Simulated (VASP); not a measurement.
# NaF (I4/mmm) in VASP: further runs

The runs below take NaF through single point, with r2SCAN, PBE.

Everything below comes from runs of VASP 6.6.1. Logs are shortened: lines on timing, memory, paths and dates and some standing lists are left out, and cuts for length are marked.

## (1) The cell of the first run

The structure is tetragonal, space group I4/mmm (No. 139). Conventional cell: a = 3.249 Å, b = 3.249 Å, c = 4.335 Å, α = 90.00°, β = 90.00°, γ = 90.00°. Na (site symmetry 4/mmm) has 6 F at 2.17 to 2.30 Å within 2.9 Å. F (site symmetry 4/mmm) has 6 Na at 2.17 to 2.30 Å within 2.9 Å.

## (2) Single point, r2SCAN (uniaxial x strain -5.6%)

The input, POSCAR:

```
NaF
1.0
    0.0000000000      2.2972417931      2.2972417931
    2.1676773559      0.0000000000      2.2972417931
    2.1676773559      2.2972417931      0.0000000000
Na F
1 1
Direct
    0.0000000000      0.0000000000      0.0000000000
    0.5000000000      0.5000000000      0.5000000000
```

The input, INCAR.step1:

```
SYSTEM = NaF
ALGO     = Normal         ! electronic algorithm
EDIFF    = 1E-5           ! SCF threshold, eV
ENCUT    = 660            ! plane-wave cutoff, eV
GGA      = PE             ! functional
GGA_COMPAT= .False.      
ISMEAR   = 0              ! smearing method
LASPH    = .True.         ! aspherical terms in the spheres
LCHARG   = .False.        ! write CHGCAR
LREAL    = .False.        ! projectors in reciprocal space
LWAVE    = .True.         ! write WAVECAR
NBANDS   = 15             ! bands
NELM     = 120            ! most SCF steps
PREC     = Accurate       ! precision mode
SIGMA    = 0.01           ! smearing width, eV
```

The input, INCAR.step2:

```
SYSTEM = NaF
ALGO     = Normal         ! electronic algorithm
EDIFF    = 1E-6           ! SCF threshold, eV
ENCUT    = 660            ! plane-wave cutoff, eV
GGA_COMPAT= .False.      
ISIF     = 2              ! what is computed and relaxed
ISMEAR   = 0              ! smearing method
ISTART   = 1            
LASPH    = .True.         ! aspherical terms in the spheres
LCHARG   = .True.         ! write CHGCAR
LELF     = .True.         ! ELF
LMIXTAU  = .True.       
LREAL    = .False.        ! projectors in reciprocal space
LVHAR    = .True.       
LWAVE    = .False.        ! write WAVECAR
METAGGA  = R2SCAN         ! meta-GGA
NBANDS   = 15             ! bands
NELM     = 120            ! most SCF steps
PREC     = Accurate       ! precision mode
SIGMA    = 0.01           ! smearing width, eV
```

The input, KPOINTS:

```
k-points
0
Gamma
  10 10 10
  0 0 0
```

Potentials or basis: VASP PAW PBE potentials, release 64 (Na_sv, F).

On the command line:

```bash
$ cat potpaw_PBE.64/Na_sv/POTCAR potpaw_PBE.64/F/POTCAR > POTCAR
$ cp INCAR.step1 INCAR
$ mpirun -np 1 vasp_std > vasp.out
$ cp INCAR.step2 INCAR
$ mpirun -np 1 vasp_std > vasp.out
```

OUTCAR:

```text
SYSTEM = NaF
   EDIFF = 1E-6
   ENCUT = 660
   ISIF = 2
   ISMEAR = 0
   ISTART = 1
   LASPH = .True.
   LREAL = .False.
   METAGGA = R2SCAN
   NELM = 120
   PREC = Accurate

 ion  position               nearest neighbor table
   1  0.000  0.000  0.000-
   2  0.500  0.500  0.500-

  LATTYP: Found a body centered tetragonal cell.
 ALAT       =     3.2487904999
 C/A-ratio  =     1.3344519174

  Lattice vectors:

 A1 = (  -2.1676773559,   0.0000000000,  -2.2972417931)
 A2 = (  -2.1676773559,   0.0000000000,   2.2972417931)
 A3 = (   2.1676773559,   2.2972417931,   0.0000000000)

Analysis of symmetry for initial positions (statically):
=====================================================================
 Subroutine PRICEL returns:
 Original cell was already a primitive cell.

 Routine SETGRP: Setting up the symmetry group for a
 body centered tetragonal supercell.

 Subroutine GETGRP returns: Found 16 space group operations
 (whereof 16 operations were pure point group operations)
 out of a pool of 16 trial point group operations.

The static configuration has the point symmetry D_4h.

Analysis of symmetry for dynamics (positions and initial velocities):
=====================================================================
 Subroutine PRICEL returns:
 Original cell was already a primitive cell.

 Routine SETGRP: Setting up the symmetry group for a
 body centered tetragonal supercell.

 Subroutine GETGRP returns: Found 16 space group operations
 (whereof 16 operations were pure point group operations)
 out of a pool of 16 trial point group operations.

The dynamic configuration has the point symmetry D_4h.

 Subroutine INISYM returns: Found 16 space group operations
 (whereof 16 operations are pure point group operations),
 and found     1 'primitive' translations

----------------------------------------------------------------------------------------

                                     Primitive cell

  volume of cell :      22.8791

  direct lattice vectors                    reciprocal lattice vectors
     0.000000000  2.297241793  2.297241793    -0.230661634  0.217652317  0.217652317
     2.167677356  0.000000000  2.297241793     0.230661634 -0.217652317  0.217652317
     2.167677356  2.297241793  0.000000000     0.230661634  0.217652317 -0.217652317

  length of vectors
[... 90 lines left out ...]
   POTIM  = 0.5000    time-step for ionic-motion
   TEBEG  =    0.0;   TEEND  =   0.0 temperature during run
   PSTRESS=    0.0 pullay stress
   NELECT =      16.0000    total number of electrons
   NUPDOWN=      -1.0000    fix difference up-down
   EMIN   =  10.00;   EMAX   =-10.00  energy-range for DOS
   EFERMI =   0.00;   METHOD = LEGACY
   ISMEAR =     0;   SIGMA  =   0.01  broadening in eV -4-tet -1-fermi 0-gaus
   EFERMI_NEDOS =   21; number of points for ismear=-14 and -15
   IALGO  =     38    algorithm
   IMIX   =      4    mixing-type and parameters
     AMIX     =   0.40;   BMIX     =  1.00
     AMIX_MAG =   1.60;   BMIX_MAG =  1.00
  volume/ion in A,a.u.               =      11.44        77.20
  Fermi-wavevector in a.u.,A,eV,Ry     =   1.453122  2.746003 28.729574  2.111564
  Thomas-Fermi vector in A             =   2.570425
   LORBIT       =      0    0 simple, 1 ext, 2 COOP (PROOUT), +10 PAW based schemes
   METAGGA = R2SCAN    functional components
   LHFCALC =     F    Hartree Fock is set to
   AEXX    =    0.0000 exact exchange contribution
   IVDW    =     0    specifies the selected vdW correction
   LEPSILON=     F    determine dielectric tensor
   LRPA    =     F    only Hartree local field effects (RPA)
 non-spin polarized calculation
 Gauss-broadening in eV      SIGMA  =   0.01
  energy-cutoff  :      660.00
  volume of cell :       22.88
 maximum number of plane-waves:       917
   NGX = 13   NGY = 13   NGZ = 13

 number of electron      16.0000007 magnetization

 Free energy of the ion-electron system (eV)
  ---------------------------------------------------
  ext. energy  EPLUGINS =         0.00000000
  ---------------------------------------------------
  free energy    TOTEN  =       -12.53126761 eV

  energy without entropy =      -12.53126761  energy(sigma->0) =      -12.53126761

 E-fermi :  -1.6912     XC(G=0):  -9.9913

 val. band max:       -1.9175897910   @ k =   0.0000   0.0000   0.0000
 cond. band min:       5.6848344867   @ k =   0.0000   0.0000   0.0000
 fundamental gap:      7.6024242777
 Fermi energy:        -1.6911784274

 k-point     1 :       0.0000    0.0000    0.0000
  band No.  band energies     occupation
      1     -50.7714      2.00000
      2     -22.3635      2.00000
      3     -21.1432      2.00000
      4     -21.1432      2.00000
      5     -21.1293      2.00000
      6      -1.9307      2.00000
      7      -1.9306      2.00000
      8      -1.9176      2.00000
      9       5.6848      0.00000
     10      18.6789      0.00000
     11      18.6789      0.00000
     12      19.0885      0.00000
     13      21.4258      0.00000
     14      23.5981      0.00000
[... 401 lines left out ...]
      2     -22.3514      2.00000
      3     -21.1996      2.00000
      4     -21.1771      2.00000
      5     -21.0199      2.00000
      6      -3.2270      2.00000
      7      -2.3318      2.00000
      8      -2.2491      2.00000
      9      10.1510      0.00000
     10      13.3299      0.00000
     11      16.7064      0.00000
     12      20.0240      0.00000
     13      20.3983      0.00000
     14      26.3441      0.00000
     15      27.7199      0.00000

 [... further k-points ...]

------------------------ aborting loop because EDIFF is reached ----------------------------------------

  FORCE on cell =-STRESS in cart. coord.  units (eV):
  Direction    XX          YY          ZZ          XY          YZ          ZX
  --------------------------------------------------------------------------------------
  -------------------------------------------------------------------------------------
  Total        0.7469680     -0.4535513     -0.4535513      0.0000000      0.0000000     -0.0000000
  in kB       52.3087722    -31.7613523    -31.7613523      0.0000000      0.0000000     -0.0000000
  external PRESSURE =      -3.7379775 kB  Pullay stress =       0.0000000 kB

 VOLUME and BASIS-vectors are now :
 -----------------------------------------------------------------------------
  energy-cutoff  :      660.00
  volume of cell :       22.88
      direct lattice vectors                 reciprocal lattice vectors
     0.000000000  2.297241793  2.297241793    -0.230661634  0.217652317  0.217652317
     2.167677356  0.000000000  2.297241793     0.230661634 -0.217652317  0.217652317
     2.167677356  2.297241793  0.000000000     0.230661634  0.217652317 -0.217652317

 POSITION                                       TOTAL-FORCE (eV/Angst)
 -----------------------------------------------------------------------------------
      0.00000      0.00000      0.00000        -0.000000     -0.000000      0.000000
      2.16768      2.29724      2.29724         0.000000      0.000000     -0.000000
 -----------------------------------------------------------------------------------
    total drift:                                0.000000      0.000000      0.000000

  FREE ENERGIE OF THE ION-ELECTRON SYSTEM (eV)
  ---------------------------------------------------
  free  energy   TOTEN  =       -12.5312676080 eV

  energy  without entropy=      -12.5312676080  energy(sigma->0) =      -12.53126761
```

OUTCAR.step1:

```text
SYSTEM = NaF
   EDIFF = 1E-5
   ENCUT = 660
   GGA = PE
   ISMEAR = 0
   LASPH = .True.
   LREAL = .False.
[... 653 lines left out ...]
      0.00000      0.00000      0.00000         0.000000      0.000000      0.000000
      2.16768      2.29724      2.29724        -0.000000      0.000000     -0.000000
 -----------------------------------------------------------------------------------
    total drift:                                0.000000      0.000000      0.000000

  FREE ENERGIE OF THE ION-ELECTRON SYSTEM (eV)
  ---------------------------------------------------
  free  energy   TOTEN  =        -8.4763822355 eV

  energy  without entropy=       -8.4763822355  energy(sigma->0) =       -8.47638224
```

OSZICAR.step1:

```text
N       E                     dE             d eps       ncg     rms          rms(c)
DAV:   1     0.158958172236E+03    0.15896E+03   -0.10494E+04  3060   0.131E+03
DAV:   2    -0.468798173691E+01   -0.16365E+03   -0.15119E+03  3641   0.384E+02
DAV:   3    -0.928757072435E+01   -0.45996E+01   -0.45862E+01  4073   0.622E+01
DAV:   4    -0.936637145267E+01   -0.78801E-01   -0.78790E-01  3682   0.882E+00
DAV:   5    -0.937063681478E+01   -0.42654E-02   -0.42653E-02  4590   0.133E+00    0.550E+00
DAV:   6    -0.847977921087E+01    0.89086E+00   -0.16762E+00  3599   0.125E+01    0.174E+00
DAV:   7    -0.847402884161E+01    0.57504E-02   -0.43511E-02  3509   0.210E+00    0.109E+00
DAV:   8    -0.847632367036E+01   -0.22948E-02   -0.29026E-02  3305   0.224E+00    0.204E-01
DAV:   9    -0.847610805381E+01    0.21562E-03   -0.11901E-03  3830   0.333E-01    0.862E-02
DAV:  10    -0.847638687302E+01   -0.27882E-03   -0.47905E-04  3256   0.173E-01    0.270E-02
DAV:  11    -0.847638223553E+01    0.46375E-05   -0.61526E-06  3243   0.275E-02
   1 F= -.84763822E+01 E0= -.84763822E+01  d E =-.612374E-22
```

Wall time 4.6 min (1 thread of AMD EPYC 7R43 (Zen 3), shared host); peak memory 0.14 GiB.

What came out:

- Free energy: -12.5313 eV
- Band gap on the k mesh: 7.60 eV

Caveat: the cell differs from its parent crystal (uniaxial x strain -5.6%); the cutoff is under 1.25 times the usual one of these potentials, so pressure, stress and relaxed cells hold a basis-set (Pulay) error; the PAW data sets were made with another functional, which shifts forces and pressure a little.

## (3) Single point, PBE (uniaxial x strain -5.6%)

The input, INCAR:

```
ALGO = Normal ; EDIFF = 1E-6
ENCUT = 600 ; GGA = PE
GGA_COMPAT = F ; ISIF = 2
ISMEAR = 0 ; LASPH = T
LCHARG = F ; LREAL = F
LWAVE = F ; NBANDS = 14
NELM = 120 ; PREC = Accurate
SIGMA = 0.01
```

The input, KPOINTS:

```
k-points
0
Gamma
  6 6 6
```

POSCAR is that of step 2.

Potentials or basis: VASP PAW PBE potentials, release 64 (Na_pv, F).

On the command line:

```bash
$ cat potpaw_PBE.64/Na_pv/POTCAR potpaw_PBE.64/F/POTCAR > POTCAR
$ mpirun -np 1 vasp_std > vasp.out
```

OUTCAR:

```text
EDIFF = 1E-6
   ENCUT = 600
   GGA = PE
   ISIF = 2
   ISMEAR = 0
   LASPH = T
   LREAL = F
   NELM = 120
   PREC = Accurate

 ion  position               nearest neighbor table
   1  0.000  0.000  0.000-   2 2.17   2 2.17   2 2.30   2 2.30   2 2.30   2 2.30
   2  0.500  0.500  0.500-   1 2.17   1 2.17   1 2.30   1 2.30   1 2.30   1 2.30

  LATTYP: Found a body centered tetragonal cell.
 ALAT       =     3.2487904999
 C/A-ratio  =     1.3344519174

  Lattice vectors:

[... 596 lines left out ...]
------------------------ aborting loop because EDIFF is reached ----------------------------------------

  FORCE on cell =-STRESS in cart. coord.  units (eV):
  Direction    XX          YY          ZZ          XY          YZ          ZX
  --------------------------------------------------------------------------------------
  -------------------------------------------------------------------------------------
  Total        1.9803560      0.7314153      0.7314153     -0.0000000      0.0000000     -0.0000000
  in kB      138.6806285     51.2196475     51.2196475     -0.0000000      0.0000000     -0.0000000
  external PRESSURE =      80.3733078 kB  Pullay stress =       0.0000000 kB

 VOLUME and BASIS-vectors are now :
 -----------------------------------------------------------------------------
  energy-cutoff  :      600.00
  volume of cell :       22.88
      direct lattice vectors                 reciprocal lattice vectors
     0.000000000  2.297241793  2.297241793    -0.230661634  0.217652317  0.217652317
     2.167677356  0.000000000  2.297241793     0.230661634 -0.217652317  0.217652317
     2.167677356  2.297241793  0.000000000     0.230661634  0.217652317 -0.217652317

 POSITION                                       TOTAL-FORCE (eV/Angst)
 -----------------------------------------------------------------------------------
      0.00000      0.00000      0.00000        -0.000000      0.000000      0.000000
      2.16768      2.29724      2.29724         0.000000     -0.000000     -0.000000
 -----------------------------------------------------------------------------------
    total drift:                                0.000000      0.000000      0.000000

  FREE ENERGIE OF THE ION-ELECTRON SYSTEM (eV)
  ---------------------------------------------------
  free  energy   TOTEN  =        -8.4795578866 eV

  energy  without entropy=       -8.4795578866  energy(sigma->0) =       -8.47955789
```

OSZICAR:

```text
N       E                     dE             d eps       ncg     rms          rms(c)
DAV:   1     0.117209430164E+03    0.11721E+03   -0.84255E+03   864   0.141E+03
DAV:   2    -0.382639841297E+01   -0.12104E+03   -0.11313E+03   954   0.378E+02
DAV:   3    -0.933116321847E+01   -0.55048E+01   -0.54962E+01  1062   0.707E+01
DAV:   4    -0.937514575252E+01   -0.43983E-01   -0.43981E-01   930   0.679E+00
DAV:   5    -0.937560648866E+01   -0.46074E-03   -0.46073E-03  1080   0.688E-01    0.547E+00
DAV:   6    -0.848719002152E+01    0.88842E+00   -0.29681E+00  1048   0.157E+01    0.176E+00
DAV:   7    -0.847804755031E+01    0.91425E-02   -0.30893E-02   870   0.210E+00    0.106E+00
DAV:   8    -0.847908152429E+01   -0.10340E-02   -0.26270E-02   900   0.301E+00    0.146E-01
DAV:   9    -0.847958357513E+01   -0.50205E-03   -0.36962E-03  1156   0.604E-01    0.980E-02
DAV:  10    -0.847955845225E+01    0.25123E-04   -0.59442E-04   900   0.306E-01    0.156E-02
DAV:  11    -0.847955784104E+01    0.61121E-06   -0.19586E-05   996   0.462E-02    0.277E-03
DAV:  12    -0.847955788659E+01   -0.45548E-07   -0.95429E-07   906   0.110E-02
   1 F= -.84795579E+01 E0= -.84795579E+01  d E =-.111419E-84
```

Wall time 10 s (1 thread of Intel Xeon Platinum 8259CL at 2.50GHz (Skylake/Cascade Lake), shared host); peak memory 0.15 GiB.

What came out:

| Quantity | Value |
| --- | --- |
| Free energy | -8.4796 eV |
| Pressure | 8.0 GPa |
| Band gap on the k mesh | 6.76 eV |

Stress tensor (GPa, compression positive):
```
13.87  0.00  0.00
 0.00  5.12  0.00
 0.00  0.00  5.12
```

Caveat: the cell differs from its parent crystal (uniaxial x strain -5.6%); the cell stands under pressure.

## (4) Single point, r2SCAN (uniaxial x strain -5.6%)

POSCAR is that of step 3.

INCAR.step1, as its differences from that of step 2:

```diff
@@ -3,3 +3,3 @@
 EDIFF    = 1E-5           ! SCF threshold, eV
-ENCUT    = 660            ! plane-wave cutoff, eV
+ENCUT    = 970            ! plane-wave cutoff, eV
 GGA      = PE             ! functional
```

INCAR.step2, as its differences from that of step 2:

```diff
@@ -3,3 +3,3 @@
 EDIFF    = 1E-6           ! SCF threshold, eV
-ENCUT    = 660            ! plane-wave cutoff, eV
+ENCUT    = 970            ! plane-wave cutoff, eV
 GGA_COMPAT= .False.
```

The input, KPOINTS:

```
k-points
0
Gamma
  10 10 10
  0 0 0
```

Potentials or basis: VASP PAW PBE potentials, release 64 (Na_sv, F).

On the command line:

```bash
$ cat potpaw_PBE.64/Na_sv/POTCAR potpaw_PBE.64/F/POTCAR > POTCAR
$ cp INCAR.step1 INCAR
$ mpirun -np 1 vasp_std > vasp.out
$ cp INCAR.step2 INCAR
$ mpirun -np 1 vasp_std > vasp.out
```

It took 2.8 min on 1 thread of AMD EPYC 9R45 (Zen 5), shared host; peak memory 0.21 GiB.

Results (log left out):

| Item | Value |
| --- | --- |
| Free energy | -12.5359 eV |
| Pressure | 3.6 GPa |
| Band gap on the k mesh | 7.60 eV |

Stress tensor (GPa, compression positive):
```
9.20 0.00 0.00
0.00 0.83 0.00
0.00 0.00 0.83
```

Levels at points of the mesh, in eV from the valence-band top:
```tsv
k point	band 5	band 6	band 7	band 8	band 9	band 10	band 11	band 12
(0.00, 0.00, 0.00)	-19.21	-0.01	-0.01	0.00	7.60	20.60	20.60	21.01
(0.50, 0.00, 0.00)	-18.65	-1.75	-0.34	-0.29	12.15	14.18	21.75	22.95
(0.50, 0.50, 0.00)	-19.28	-1.45	-0.45	-0.38	14.51	14.64	15.64	22.15
(0.00, 0.50, 0.50)	-19.30	-1.31	-0.53	-0.53	13.99	15.35	15.86	21.76
```

Caveat: the cell differs from its parent crystal (uniaxial x strain -5.6%); the cell stands under pressure; the PAW data sets were made with another functional, which shifts forces and pressure a little. A k mesh can miss the band edges.

## (5) Summary

| level | potentials or basis | k mesh | cutoff (eV) | mended | gap on the mesh (eV) | pressure (GPa) |
| --- | --- | --- | --- | --- | --- | --- |
| r2SCAN | VASP PAW PBE potentials, release 64 (Na_sv, F) | 10 × 10 × 10 | 660 | - | 7.60 | - |
| PBE | VASP PAW PBE potentials, release 64 (Na_pv, F) | 6 × 6 × 6 | 600 | - | 6.76 | 8.0 |
| r2SCAN | VASP PAW PBE potentials, release 64 (Na_sv, F) | 10 × 10 × 10 | 970 | yes | 7.60 | 3.6 |

Alike in all rows: task single point; no spin polarisation; cell as given; smearing gaussian 0.01 eV.

Caveats: the PAW data sets were made with another functional, which shifts forces and pressure a little (at least some runs); the cell stands under pressure (at least some runs); the cutoff is under 1.25 times the usual one of these potentials, so pressure, stress and relaxed cells hold a basis-set (Pulay) error (at least some runs).

Absolute energies hang on the potentials; compare differences alone.

Refining the calculation:

There is a fault in the input of one of the VASP runs behind these results (NaF, r2SCAN, 10×10×10 mesh, Na_sv). ENCUT = 660 eV leaves little margin over the default cutoff (ENMAX) of the Na_sv potential. An incomplete basis shows most in the stress, where it acts as a false pressure (Pulay stress), and so also in a relaxed cell. The usual choice for stresses is about 1.3 times the largest ENMAX.

So the calculation was run again with this line in the INCAR, and nothing else changed:

```
ENCUT = 840
```

|  | first run | second run |
| --- | --- | --- |
| pressure (GPa) | -0.37 | 4.00 |
| gap on the k mesh (eV) | 7.60 | 7.61 |

With the change the pressure rises by 4.37 GPa. As far as this setting goes, the second run's values are the better ones. The other settings and the input cell are as before, and weren't tested.

Both runs used VASP 6.6.1, the later one in a build with local bug fixes that don't change this comparison. The second took 92 s on one core of an Intel Xeon 6975P-C, on a shared host.
